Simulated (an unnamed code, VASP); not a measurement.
# TiTe2 in two plane-wave programs

Wanted: the spread between two codes on one cell, functional and k mesh. The cell is taken from a series of runs on this material, whose earlier steps may have relaxed, scaled, displaced or heated it; both programs get it as it stands.

Method: plane waves, with VASP 6.6.1 beside it; PBE, in the unnamed code.

## Step 1: Set-up

The cell holds 3 atoms: 1 Ti and 2 Te. Cell: a = 3.754 Å, b = 3.896 Å, c = 30.424 Å, α = 90.0°, β = 90.0°, γ = 118.8°. Vacuum lies along c.

## Step 2: unnamed code: zone-centre phonons, PBE, pair 1

The unnamed code runs on its PAW soft_1 files.

Second derivatives magnify differences that forces hide, and they need a tight electronic threshold.

The input, input.yaml:

```yaml
crystal:
  lattice:
    - [3.7539879042, 0.0, 0.0]
    - [-1.8769939521, 3.4136013351, 0.0]
    - [0.0, 0.0, 30.424]
  atoms:
    - { symbol: Ti, position: [0.0, 0.0, 0.328687878] }
    - { symbol: Te, position: [0.3298273037, 0.6596546074, 0.3845892551] }
    - { symbol: Te, position: [0.6701726963, 0.3403453926, 0.2727865009] }
  periodic: [true, true, false]
kpoints:
  mp_grid: { grid: [12, 12, 1] }
hamiltonian:
  xc: pbe
  pseudopotentials: { kind: paw, paw: { folder: soft_1 } }
scf:
  occupations: { method: methfessel_paxton, width: 0.2 }
output:
  eigenvalues: true
phonons:
  method: dfpt
```

Command:

```sh
$ dft run input.yaml --threads 8 --pin off --max-ram 16384MiB --backend cpu --events-out ev --progress --plain --runs-dir out
```

Numbers of over 12 decimals in the logs are rounded to 6 here.

The program printed:

```text
Warning: crystal.symmetry: narrowed to the stabiliser of the run's FFT grids — unitary ops 4 → 2. A phonons.method: dfpt run fills in the rows of the dynamical matrix that it does not solve by its symmetry operations, which is exact only for operations that map its FFT grids onto themselves: filled in by any other, the frequencies could depend on the order in which like atoms are typed, or, by more than the grids' own error, on where the crystal sits among the grids' points. Excluded: 2 operations. The run can therefore solve more perturbations, solve them on more k-points, or both, and cost more. [rest of the remark cut]
Engine: dft, x86_64-unknown-linux-gnu
Pseudopotentials: kind: paw
Pseudopotential: Ti, paw, valence charge 12, recommended cutoff 420 eV (normal), soft_1/Ti.paw
Pseudopotential: Te, paw, valence charge 16, recommended cutoff 420 eV (normal), soft_1/Te.paw
Functional definition: PBE
  parameter kappa = 0.804
  parameter beta = 0.066725
  exchange = pbe_x(kappa = kappa, mu = beta*pi^2/3)
  correlation = pbe_c(beta = beta)
Crystal: 3 atoms, lattice volume = 389.872 Å³
Basis set: ecut = 420 eV, 7657 PW (Γ), exchange–correlation on 54×54×432 points (8 copies of the dense FFT grid, shifted against one another)
Bands: 27, of which v1, the nominal top of the filled ones, is band 22 counted from 1 (21 counted from 0)
Symmetry: 4 space group operations
k-points: 43 of 144 (irreducible under 2 space group operations, time reversal used)
Non-local potential: Ti, projectors of the file, l = 0: 3, l = 1: 2, l = 2: 3, l = 3: 1
Non-local potential: Te, projectors of the file, l = 0: 2, l = 1: 2, l = 2: 2, l = 3: 1
PAW form: soft (Blöchl's): semilocal exchange-correlation on the pseudo side does not see the compensation charge
PAW one-centre angular grid: Ti, 590 points (default); XC on 64 Gauss nodes
PAW one-centre angular grid: Te, 590 points (default); XC on 64 Gauss nodes
Initial density: superposition of atomic densities (neutral atoms: chi_scale 0, normalization atom)
Initial wavefunctions: pseudopotential atomic-orbital guess
Functional: x = pbe(κ = 0.804, μ = 0.219515), c = pbe(β = 0.066725)
iter 1 solved again at ethr=2.66e-3 eV; its pass at ethr=3.10e-3 eV (dr2=1.17e0 eV) is discarded
SCF iter   1: F=—  HF=-16462.071810 eV  |F-HF|=—  |Δ(HF+E_count)|=         —  Δρ=1.42e-2  dr2=1.17e0  ethr=2.66e-3  ⟨swp⟩=1.4  Hψ=8952  notcnv=0
preconditioner: auto → LDOS  [metal: Δε(μ)=0.020 eV  Ē_g=6.130 eV  σ=0.200 eV  W_gap=0.08  n_scr=28 (ndim 8)  ℏωp=7.5 eV  f_vac=0.746  D(μ)=1.08/eV (n_scr^D=6)  β→1.0]
SCF iter   2: F=—  HF=-16462.278362 eV  |F-HF|=—  |Δ(HF+E_count)|=   2.07e-1  S|Δr|=    0.00e0  Δρ=1.01e-2  dr2=2.22e0  ethr=2.66e-3  ⟨swp⟩=4.6  Hψ=3033  notcnv=0
SCF iter   3: F=—  HF=-16461.819104 eV  |F-HF|=—  |Δ(HF+E_count)|=   4.59e-1  S|Δr|=    0.00e0  Δρ=3.04e-3  dr2=8.53e-2  ethr=2.66e-3  ⟨swp⟩=4.0  Hψ=2980  notcnv=0
SCF iter   4: F=—  HF=-16461.812577 eV  |F-HF|=—  |Δ(HF+E_count)|=   6.53e-3  S|Δr|=    0.00e0  Δρ=1.67e-3  dr2=1.81e-2  ethr=1.94e-4  ⟨swp⟩=3.0  Hψ=1651  notcnv=0
SCF iter   5: F=—  HF=-16461.810428 eV  |F-HF|=—  |Δ(HF+E_count)|=   2.15e-3  S|Δr|=    0.00e0  Δρ=3.18e-4  dr2=4.27e-4  ethr=4.12e-5  ⟨swp⟩=2.1  Hψ=1485  notcnv=0
SCF iter   6: F=—  HF=-16461.810420 eV  |F-HF|=—  |Δ(HF+E_count)|=   7.99e-6  S|Δr|=    0.00e0  Δρ=6.70e-5  dr2=1.70e-5  ethr=9.71e-7  ⟨swp⟩=3.5  Hψ=2597  notcnv=0
SCF iter   7: F=—  HF=-16461.810448 eV  |F-HF|=—  |Δ(HF+E_count)|=   2.78e-5  S|Δr|=    0.00e0  Δρ=1.92e-5  dr2=1.94e-6  ethr=3.85e-8  ⟨swp⟩=2.8  Hψ=2261  notcnv=0
SCF iter   8: F=—  HF=-16461.810514 eV  |F-HF|=—  |Δ(HF+E_count)|=   6.59e-5  S|Δr|=    0.00e0  Δρ=4.56e-6  dr2=1.66e-7  ethr=4.40e-9  ⟨swp⟩=3.3  Hψ=2184  notcnv=0
SCF iter   9: F=—  HF=-16461.810514 eV  |F-HF|=—  |Δ(HF+E_count)|=   1.50e-7  S|Δr|=    0.00e0  Δρ=5.47e-7  dr2=1.98e-9  ethr=3.78e-10  ⟨swp⟩=2.2  Hψ=1607  notcnv=0
SCF iter  10: F=—  HF=-16461.810514 eV  |F-HF|=—  |Δ(HF+E_count)|=   1.17e-8  S|Δr|=    0.00e0  Δρ=1.62e-7  dr2=9.94e-11  ethr=4.51e-12  ⟨swp⟩=3.5  Hψ=2658  notcnv=0
SCF iter  11: F=-16461.810514 eV  HF=-16461.810514 eV  |F-HF|=2.73e-10  |Δ(HF+E_count)|=   1.47e-9  S|Δr|=    0.00e0  Δρ=4.54e-8  dr2=9.96e-12  ethr=1.00e-12  ⟨swp⟩=14.5  Hψ=8855  notcnv=0
SCF 1 converged in 11 iterations: F = -16461.810514 eV  dr2 = 9.96e-12
  greatest PAW one-centre occupation: 0.999 electrons in one spin orbital (limit 2), on the Ti atom at site 0 (counted from 0), in its partial waves of l = 0
DFPT response loops at Γ: preconditioner auto → none (partly filled bands, converged f_vac=0.753); β = 0.50; Broyden in place of MSR1
SCF converged after 11 iterations
Stability not checked: this state was not tested for a lower state beside it, because cold or Methfessel-Paxton smearing, or corrected tetrahedra, fill the levels in a way that the test cannot read (fill_not_monotonic; see scf.lower_state_search)
Free energy (F): -16461.810514 eV
Harris-Foulkes:  -16461.810514 eV  (|F-HF|=2.73e-10)
Internal energy: -16461.812613 eV  (E = F + TS)
E sigma→0 (E₀):  -16461.811039 eV
Entropy (-TS):   0.002099 eV (0.700 meV/atom)
Fermi energy:    -4.924495 eV
--- Per-component energies (eV) ---
  E_band       = -1331.321619
  E_kinetic    = 621.932527
  E_local      = -84004.518022  (includes V_loc(G=0)·N_el)
  E_nonlocal   = 193.053147
  E_hartree    = 41586.489455
  E_xc         = -359.631392
  E_vxc        = -347.366663  (∫ρ·V_xc dr)
  E_paw        = -10385.623192  (= ΣΔE_a)
  E_vpaw       = -967.401717  (= ΣTr[D̂ρ^β])
  E_aug_tail   = 0.000104  (compensation charges beyond the density's cutoff)
  E_ewald      = 35886.484759
  E_smearing   = 0.002099  (= −TS)
  E_closure    = 0.000000  (closes the sum)
  Σ components = -16461.810514   (vs F -16461.810514, Δ=0.00e0)
--- Band table (eV; the first three rows and the last of 43) ---
  k-point 0: bands = [... 18 lower, -6.4307, -6.1040, -4.6750, -4.5134, -4.3580, -4.2423, -3.8468, -1.8183, ... 1 higher]
  k-point 1: bands = [... 18 lower, -6.4156, -5.9096, -5.2296, -4.7068, -4.5368, -3.9357, -3.7103, -2.2391, ... 1 higher]
  k-point 2: bands = [... 18 lower, -6.3837, -6.2901, -5.7322, -5.0277, -4.6479, -3.7521, -3.5689, -2.7847, ... 1 higher]
  k-point 42: bands = [... 18 lower, -7.4891, -7.1035, -7.0440, -6.4723, -4.1992, -3.9029, -3.6240, -3.0317, ... 1 higher]
--- Phonons (Γ-DFPT): 9 representative perturbations + reference, on 43 of 144 k-points (Σ response iterations 45) ---
  ASR residual: 1.725e-4 → 0.000e0 eV/Å²; symmetrization residual: 3.516e-5 eV/Å²
  The last average, over the group as it would stand without the narrowing to the FFT grids, took up to 8.378e-6 eV/Å² of the zone centre's force constants
  ASR residual per site (eV/Å²): 1.73e-4 1.38e-4 1.36e-4
  Γ frequencies (cm⁻¹): 0.00 0.00 0.00 91.29 92.78 130.00 130.22 137.06 245.60
  non-analytic LO–TO correction: not included (Born effective charges unavailable; polar crystals: no LO–TO splitting at Γ)
```

It took 30 s on 8 threads of AMD EPYC 9B45 (Zen 5), shared host; peak memory 2.1 GiB.

In the SCF lines HF is the Harris–Foulkes energy and dr2 the Hartree energy of the density residual, in eV; the loop may stop once dr2 is under the threshold and the program's other checks hold. Hψ counts applications of the Hamiltonian.

(Continued in part 2 of 3.)

[Lines on the potential files, build, host, timing and source positions are cut from VASP's logs without a mark.]

[Logs are printed without paths, hosts, clocks, repeated set-up lines and the standing remarks that a program may print on its own settings, such as how far it seeks lower states.]

[Hosts, paths, dates, database ids (printed as entryN), source tags and the programs' standing remarks are cut or masked in the printed files.]

[VASP runs that did not converge can be left out without a line of their own.]
